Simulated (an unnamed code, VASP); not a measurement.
**Mg2Ge2N in VASP and in the unnamed code**

```
CELL_PARAMETERS angstrom
3.15635 0.00000 0.00000
-1.57818 2.73348 0.00000
0.00000 0.00000 8.47359
ATOMIC_POSITIONS crystal
Mg 0.66667 0.33333 0.86583
Mg 0.33333 0.66667 0.13417
Ge 0.33333 0.66667 0.68412
Ge 0.66667 0.33333 0.31588
N 0.00000 0.00000 0.00000
```

Change from the starting cell: species swapped into the Ta2CS2 type (P-3m1, No. 164).

Alike in both runs: task single point; functional PBE; k mesh 6 × 6 × 2; occupations gaussian, width 0.1 eV; no spin polarisation.

|  | VASP | unnamed code |
| --- | --- | --- |
| version | VASP 6.6.1 | unnamed code |
| potentials or method | VASP PAW PBE potentials, release 64 (Mg_sv, Ge_d, N), cutoff 600 eV | scalar-relativistic, plane waves, PAW |
| valence electrons in the cell | 53 | 53 |

```csv
,VASP,unnamed code,unnamed code less VASP
gap on the k mesh at the Fermi level (eV),none,none,-
rms of the force components (eV/Å),2.567,2.561,-0.0063
```

Atom by atom the forces differ by 0.009 eV/Å (rms over components). A gap of «none» marks a metal or a gap that the smearing closes.

The k mesh is coarse, so the values compare programs but aren't converged. Noted on VASP's run: the cutoff is short for stress, so the pressure is rough.

Follow-up:

There is a fault in the input of the VASP run above. ENCUT = 600 eV leaves little margin over the default cutoff (ENMAX) of the Mg_sv potential. An incomplete basis shows most in the stress, where it acts as a false pressure (Pulay stress), and so also in a relaxed cell. The usual choice for stresses is about 1.3 times the largest ENMAX.

So the calculation was run again with this line in the INCAR, and nothing else changed:

```
ENCUT = 650
```

|  | first run | second run |
| --- | --- | --- |
| pressure (GPa) | 20.80 | 20.59 |
| largest force on an atom (eV/Å) | 5.137 | 5.135 |

With the change the pressure falls by 0.21 GPa. As far as this setting goes, the second run's values are the better ones. The other settings and the input cell are as before, and weren't tested.

Both runs used VASP 6.6.1, the later one in a build with local bug fixes that don't change this comparison.

Launch commands:

- VASP: `mpirun -np 1 vasp_std > vasp.out`
- unnamed code: `dft run input.yaml --threads 1 --pin off --max-ram 2560MiB --backend cpu --events-out ev --progress --plain --runs-dir out`
